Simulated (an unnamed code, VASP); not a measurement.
# AgIr2 (Ir-Ag-Ir stack, (111) layers) in two plane-wave programs, part 2 of 2

Aim: how closely do two programs agree when they are given the same cell, functional and k mesh? Of the first pair: The structure shown is the start of the unnamed-code relaxation below; VASP solves that cell, so the two are compared at the walk's first step.

VASP 6.6.1 and the unnamed code.

So far. Step 4 (Comparison): The forces differ by 2.4 meV/Å r.m.s., which is 0.8 % of the r.m.s. force of 0.280 eV/Å (both taken over all components). Where the cell holds vacuum, a pressure given here is an average over it and none of the material. Step 5 (unnamed code: relaxation, PBEsol): This is the run of step 2 again, met here at its other cell.

### Step 6. VASP: single point, PBEsol, relaxed cell, pair 2

Level of this step: PBEsol; plane waves and PAW (Ir, Ag) (VASP).

The same cell, functional, mesh and smearing now go to VASP, with its own data sets.

The input, INCAR:

```
SYSTEM = AgIr2
PREC = Accurate
ENCUT = 400
EDIFF = 1E-06
NELM = 120
ISMEAR = 0
SIGMA = 0.1
LREAL = .FALSE.
ALGO = Normal
GGA = PS
NBANDS = 20
LASPH = .TRUE.
LORBIT = 11
LWAVE = .FALSE.
LCHARG = .FALSE.
ISIF = 2
LDIPOL = .TRUE.
IDIPOL = 3
DIPOL = 0.5 0.5 0.236
LVHAR = .TRUE.
GGA_COMPAT = .FALSE.
NELMDL = -8
KPAR = 2
```

The input, POSCAR:

```
AgIr2
1.0
    2.6270042695     -0.0000026222      0.0000000000
   -1.3134998639      2.2750537443      0.0000000000
    0.0000000000      0.0000000000     33.2454533171
Ir Ag
2 1
Direct
    0.0000000000      0.0000000000      0.1626794302
    0.6666666667      0.3333333333      0.3102492993
    0.3333333333      0.6666666667      0.2364643648
```

The input, KPOINTS:

```
Automatic mesh
0
Gamma
12 12 1
0 0 0
```

Potentials, in the order of the species: Ir and Ag (PBE family, release 64).

Started as:

```
$ mpirun -np 2 vasp_std
```

Numbers of over 12 decimals in the logs are rounded to 6 here.

Output:

```text
[banner, memory and clock lines left out]
running    2 mpi-ranks, on    1 nodes
[...]
[... a notice as in an earlier step ...]

 LDA part: xc-table for (Slater+PW92), standard interpolation
 POSCAR, INCAR and KPOINTS ok, starting setup
[...]
entering main loop
       N       E                     dE             d eps       ncg     rms          rms(c)
DAV:   1     0.203532055365E+03    0.20353E+03   -0.96957E+03   760   0.917E+02
DAV:   2    -0.954453702281E+01   -0.21308E+03   -0.19881E+03   968   0.291E+02
DAV:   3    -0.212984835339E+02   -0.11754E+02   -0.10735E+02   924   0.660E+01
DAV:   4    -0.217129544066E+02   -0.41447E+00   -0.38208E+00   948   0.119E+01
[...]
DAV:  21    -0.202593068495E+02   -0.23039E-05   -0.59194E-08   528   0.150E-03    0.582E-04
DAV:  22    -0.202593097696E+02   -0.29202E-05   -0.10389E-07   540   0.828E-04    0.397E-04
DAV:  23    -0.202593107082E+02   -0.93854E-06   -0.32964E-08   524   0.103E-03
   1 F= -.20259311E+02 E0= -.20247502E+02  d E =-.236170E-01
```

Parts of OUTCAR (step 6):

```text
  Total        0.0525138      0.0525138     -0.0638681     -0.0000000      0.0000000     -0.0000000
  in kB        0.4234476      0.4234476     -0.5150032     -0.0000000      0.0000000     -0.0000000
  external PRESSURE =       0.1106307 kB  Pullay stress =       0.0000000 kB

 POSITION                                       TOTAL-FORCE (eV/Angst)
 -----------------------------------------------------------------------------------
      0.00000      0.00000      5.40835        -0.000000     -0.000000      0.002816
      1.31350      0.75835     10.31438         0.000000      0.000000     -0.002816
      0.00000      1.51670      7.86137        -0.000000      0.000000      0.000000
 -----------------------------------------------------------------------------------
    total drift:                                0.000000     -0.000000      0.000114

  FREE ENERGIE OF THE ION-ELECTRON SYSTEM (eV)
  ---------------------------------------------------
  free  energy   TOTEN  =       -20.2593107082 eV

  energy  without entropy=      -20.2356936791  energy(sigma->0) =      -20.24750219

[... 1 part as in an earlier step ...]

[... 2 further parts left out ...]
[key lines of the parts left out:]
E-fermi :  -2.6828
```

The run ends at a pressure of 0.01 GPa, with forces up to 0.0028 eV/Å.

### Step 7. Comparison

What differs besides the data sets and the points named for the pairs above, as far as they apply: the data sets hold 53 valence electrons in the unnamed code (on its PAW soft_1 files) and 29 in VASP. Total energies have different zeros and are not compared.

The largest component of a force difference here is 3 meV/Å. Where the cell holds vacuum, a pressure given here is an average over it and none of the material.

### Step 8. VASP: zone-centre phonons, PBEsol

Second derivatives magnify differences that forces hide, and they need a tight electronic threshold.

Changes to INCAR since step 6:

```diff
@@ -2,7 +2,7 @@
 PREC = Accurate
-ENCUT = 400
-EDIFF = 1E-06
+ENCUT = 500
+EDIFF = 1E-08
 NELM = 120
-ISMEAR = 0
-SIGMA = 0.1
+ISMEAR = 1
+SIGMA = 0.2
 LREAL = .FALSE.
@@ -20,2 +20,3 @@
 LVHAR = .TRUE.
+IBRION = 8
 GGA_COMPAT = .FALSE.
```

The input, POSCAR:

```
AgIr2
1.0
    2.6265679725     -0.0000026217      0.0000000000
   -1.3132817157      2.2746758998      0.0000000000
    0.0000000000      0.0000000000     33.2454533171
Ir Ag
2 1
Direct
    0.0000000000      0.0000000000      0.1626451089
    0.6666666667      0.3333333333      0.3102836206
    0.3333333333      0.6666666667      0.2364643648
```

The input, KPOINTS:

```
Automatic mesh
0
Gamma
8 8 1
0 0 0
```

Started as:

```
$ mpirun -np 2 vasp_std
```

Output:

```text
[... set-up lines as in an earlier step ...]
 entering main loop
       N       E                     dE             d eps       ncg     rms          rms(c)
DAV:   1     0.228461388752E+03    0.22846E+03   -0.10846E+04   400   0.110E+03
DAV:   2    -0.478714194906E+01   -0.23325E+03   -0.21590E+03   480   0.307E+02
DAV:   3    -0.210770799702E+02   -0.16290E+02   -0.14993E+02   508   0.768E+01
DAV:   4    -0.217030917800E+02   -0.62601E+00   -0.58641E+00   504   0.151E+01
[...]
DAV:  28    -0.201341771036E+02   -0.28557E-07   -0.12333E-10   284   0.569E-05    0.804E-06
DAV:  29    -0.201341771153E+02   -0.11721E-07   -0.25601E-11   260   0.420E-05    0.276E-06
DAV:  30    -0.201341771168E+02   -0.14957E-08    0.16965E-11   272   0.170E-05
   1 F= -.20134177E+02 E0= -.20132364E+02  d E =-.544008E-02
 Linear response reoptimize wavefunctions to high precision
DAV:   1    -0.201341771181E+02   -0.13420E-08    0.16622E-11   260   0.127E-05
DAV:   2    -0.201341771182E+02   -0.76398E-10    0.27702E-11   296   0.662E-06
 Linear response DOF=           4
 Linear response progress:
[...]
RMM:  10    -0.277602469386E+00   -0.40320E-07   -0.12852E-09  1377   0.303E-05    0.517E-06
RMM:  11    -0.277602489898E+00   -0.20512E-07   -0.12093E-09  1383   0.140E-05    0.154E-06
RMM:  12    -0.277602496484E+00   -0.65855E-08   -0.24161E-11  1164   0.908E-06    0.682E-07
 first order change of Fermi-energy  -0.15183E-02
 force on displaced ion       3 direction 1 :  -1.283   0.000   0.000
 Linear response progress:
  Degree of freedom:   4/  4
       N       E                     dE             d eps       ncg     rms          rms(c)
RMM:   1     0.321362503720E-01    0.32136E-01    0.93720E+00  1105   0.936E+00
RMM:   2    -0.676963263719E+00   -0.70910E+00    0.82913E-01   475   0.635E+00    0.525E+00
RMM:   3    -0.648354899348E+02   -0.64159E+02   -0.93024E+00   769   0.174E+01    0.680E+01
RMM:   4    -0.107281326006E+01    0.63763E+02   -0.75822E+00   597   0.156E+01    0.139E+00
[...]
RMM:  23    -0.340057993103E+00    0.93463E-07    0.13290E-08   672   0.310E-05    0.914E-06
RMM:  24    -0.340057942304E+00    0.50798E-07    0.83293E-09   637   0.168E-05    0.105E-06
RMM:  25    -0.340057939458E+00    0.28464E-08    0.37775E-09   579   0.123E-05    0.519E-07
 first order change of Fermi-energy   0.12425E+00
 force on displaced ion       3 direction 3 :   0.000  -0.000  -2.975
 Linear response finished
```

Hardware: 2 MPI ranks of Intel Xeon Platinum 8259CL at 2.50GHz (Skylake/Cascade Lake), shared host.

Parts of OUTCAR (step 8):

```text
  Total        0.6694132      0.6694132     -0.9175804      0.0000000      0.0000000     -0.0000000
  in kB        5.3996384      5.3996384     -7.4014116      0.0000000      0.0000000     -0.0000000
  external PRESSURE =       1.1326217 kB  Pullay stress =       0.0000000 kB

 POSITION                                       TOTAL-FORCE (eV/Angst)
 -----------------------------------------------------------------------------------
      0.00000      0.00000      5.40721        -0.000000      0.000000      0.181778
      1.31328      0.75822     10.31552        -0.000000     -0.000000     -0.181778
      0.00000      1.51645      7.86137         0.000000      0.000000      0.000000
 -----------------------------------------------------------------------------------
    total drift:                               -0.000000      0.000000      0.000074

[... 2 further parts left out ...]
```

Energies printed during the response cycles are not total energies of the cell.

### Step 9. The unnamed code: zone-centre phonons, PBEsol

The same cell, functional, mesh and smearing now go to the unnamed code, which takes its cutoff from its data sets.

The cell is taken from a series of runs on this material, whose earlier steps may have relaxed, scaled, displaced or heated it; both programs get it as it stands.

The input, input.yaml:

```yaml
crystal:
  lattice:
    - [2.6265679725, -2.6217e-06, 0.0]
    - [-1.3132817157, 2.2746758998, 0.0]
    - [0.0, 0.0, 33.2454533171]
  atoms:
    - { symbol: Ir, position: [0.0, 0.0, 0.1626451089] }
    - { symbol: Ag, position: [0.3333333333, 0.6666666667, 0.2364643648] }
    - { symbol: Ir, position: [0.6666666667, 0.3333333333, 0.3102836206] }
  periodic: [true, true, false]
kpoints:
  mp_grid: { grid: [8, 8, 1] }
hamiltonian:
  xc: pbesol
  pseudopotentials: { kind: paw, paw: { folder: soft_1 }, xc_functional: pbe }
scf:
  occupations: { method: methfessel_paxton, width: 0.2 }
output:
  eigenvalues: true
phonons:
  method: dfpt
  qmesh: [2, 2, 1]
  temperatures: { t_max: 1000, t_step: 50 }
  qpath:
    path:
      - [0.0, 0.0, 0.0]
      - [0.5, 0.0, 0.0]
      - [0.33333333, 0.33333333, 0.0]
      - [0.0, 0.0, 0.0]
    npoints: 10
```

Started as:

```
$ dft run input.yaml --threads 4 --pin off --max-ram 12288MiB --backend cpu --events-out ev --progress --plain --runs-dir out
```

Output:

```text
[...]
largest difference from the sums on the solved wave vectors: F 5.02e-2 eV, S 1.03e-4 and C_V 5.27e-5 eV/K
  zero-point energy: 0.062294 eV/cell   skipped modes (ω ≤ 0): 72, of them read as no rigid motion or as one in doubt: 69 (8.839e-1 modes/cell left out, lowest -30.76 cm⁻¹)   left out of the sums: 9.86e-2 of the cell's modes: C_V's classical limit lies that fraction below 3 k_B per atom; for a crystal, a wire or a layer, F and S can be off by more, and a phonons.interpolated_qmesh denser along its periods is the remedy for the sampling
[key lines of the parts left out:]
SCF converged after 15 iterations
Free energy (F): -31120.340834 eV
Fermi energy:    -6.086324 eV
```

Elapsed: 2.1 min, on 4 threads of Arm Neoverse V1, shared host; peak memory 1 GiB.

### Step 10. Differences

What differs besides the data sets and the points named for the pairs above, as far as they apply: VASP's run holds the zone centre alone; the data sets hold 53 valence electrons in the unnamed code (on its PAW soft_1 files) and 29 in VASP; the cutoff is 420 eV in the unnamed code and 500 eV in VASP. Total energies have different zeros and are not compared.

Both answers:

```
                              quantity  unnamed  VASP  difference
frequency 1 of the sorted lists (cm⁻¹)     0.0  -63.8       +63.8
```

That frequency is where the two lists differ most. Here are all the zone-centre modes by rising frequency (cm⁻¹; imaginary ones negative). Three are rigid translations and should lie at zero:

| program | modes |
| --- | --- |
| unnamed code | 0.0, 0.0, 0.0, 20.8, 20.8, 63.9, 63.9, 78.6, 166.7 |
| VASP | -63.8, -0.2, -0.2, 20.8, 20.8, 64.3, 64.3, 78.6, 155.5 |

Not compared: the zone-centre modes one by one (VASP has an acoustic mode far from zero). Where the cell holds vacuum, a pressure given here is an average over it and none of the material.

### Step 11. Outcome

| Property | Result |
| --- | --- |
| r.m.s. force difference (single point, PBEsol, start cell, pair 1) | 0.85 % of the r.m.s. force |
| r.m.s. force difference (single point, PBEsol, relaxed cell, pair 2) | 1.3 meV/Å |
| difference in frequency 1 of the sorted lists (zone-centre phonons, PBEsol) | 64 cm⁻¹ |

**Reading.** The r.m.s. force difference is 0.85 % of the r.m.s. force (single point, PBEsol, start cell, pair 1), within the 3 % picked in this series as the mark of a large difference. The data sets hold unlike numbers of valence electrons (53 in the unnamed code and 29 in VASP), so part of the differences may come from the potentials. What causes the difference of the zone-centre phonons, PBEsol pair stays open here. 1 further pair of this series is not shown here. Such differences can come from data sets, numerical settings and the points named under the comparisons, not from the functional's error against experiment.

### A fault in the set-up: the dipole correction in a response run

The input of VASP's phonon run in step 8 combines linear response (IBRION = 8) with the dipole correction (LDIPOL). VASP doesn't warn of that, but in this version the combination can spoil the modes that move atoms along the normal. The modes show it: a free slab can be moved in any direction at no cost, so three of them must be zero, yet only two lie within 10 cm⁻¹ of zero.

The rerun leaves the dipole correction out. Changes to INCAR:

```diff
-LDIPOL = .TRUE.
-IDIPOL = 3
-DIPOL = 0.5 0.5 0.236
-LVHAR = .TRUE.
-KPAR = 2
+KPAR = 4
```

KPAR shares the k points among the ranks. Before and after:

| run | LDIPOL |
| --- | --- |
| first run | on |
| rerun | off |
| finite displacements | on |

The modes in cm⁻¹, with imaginary ones negative and each column sorted, so that a row need not be the same vibration throughout:

| no. | first run | rerun | finite displacements | unnamed code, unchanged |
| --- | --- | --- | --- | --- |
| 1 | -63.8 | -0.2 | -0.1 | 0.0 |
| 2 | -0.2 | -0.2 | -0.1 | 0.0 |
| 3 | -0.2 | -0.1 | 0.0 | 0.0 |
| 4 | 20.8 | 20.8 | 20.4 | 20.8 |
| 5 | 20.8 | 20.8 | 20.4 | 20.8 |
| 6 | 64.3 | 64.3 | 64.1 | 63.9 |
| 7 | 64.3 | 64.3 | 64.1 | 63.9 |
| 8 | 78.6 | 78.6 | 78.6 | 78.6 |
| 9 | 155.5 | 166.8 | 166.8 | 166.7 |

Finite displacements (IBRION = 6) are an independent check, and do work with the dipole correction. Row by row, the rerun and that check differ by at most 0.4 cm⁻¹. The first run was on 2 MPI ranks of Intel Xeon Platinum 8259CL at 2.50GHz (Skylake/Cascade Lake), shared host. The new runs used another build of VASP 6.6.1, on 4 MPI ranks of AMD EPYC (Zen 4) in a virtual machine, shared host.

Row by row, the first run and the rerun differ most at no. 1 (-63.8 against -0.2 cm⁻¹) and no. 9 (155.5 against 166.8 cm⁻¹). Row by row, the rerun and the unnamed code differ by at most 0.4 cm⁻¹. The new values replace the first ones. The other numbers above are still those of the first settings.

[Lines on the potential files, build, host, timing and source positions are cut from VASP's logs without a mark.]

[Logs are printed without paths, hosts, clocks, repeated set-up lines and the standing remarks that a program may print on its own settings, such as how far it seeks lower states.]

[Hosts, paths, dates, database ids (printed as entryN), source tags and the programs' standing remarks are cut or masked in the printed files.]

[VASP runs that did not converge can be left out without a line of their own.]
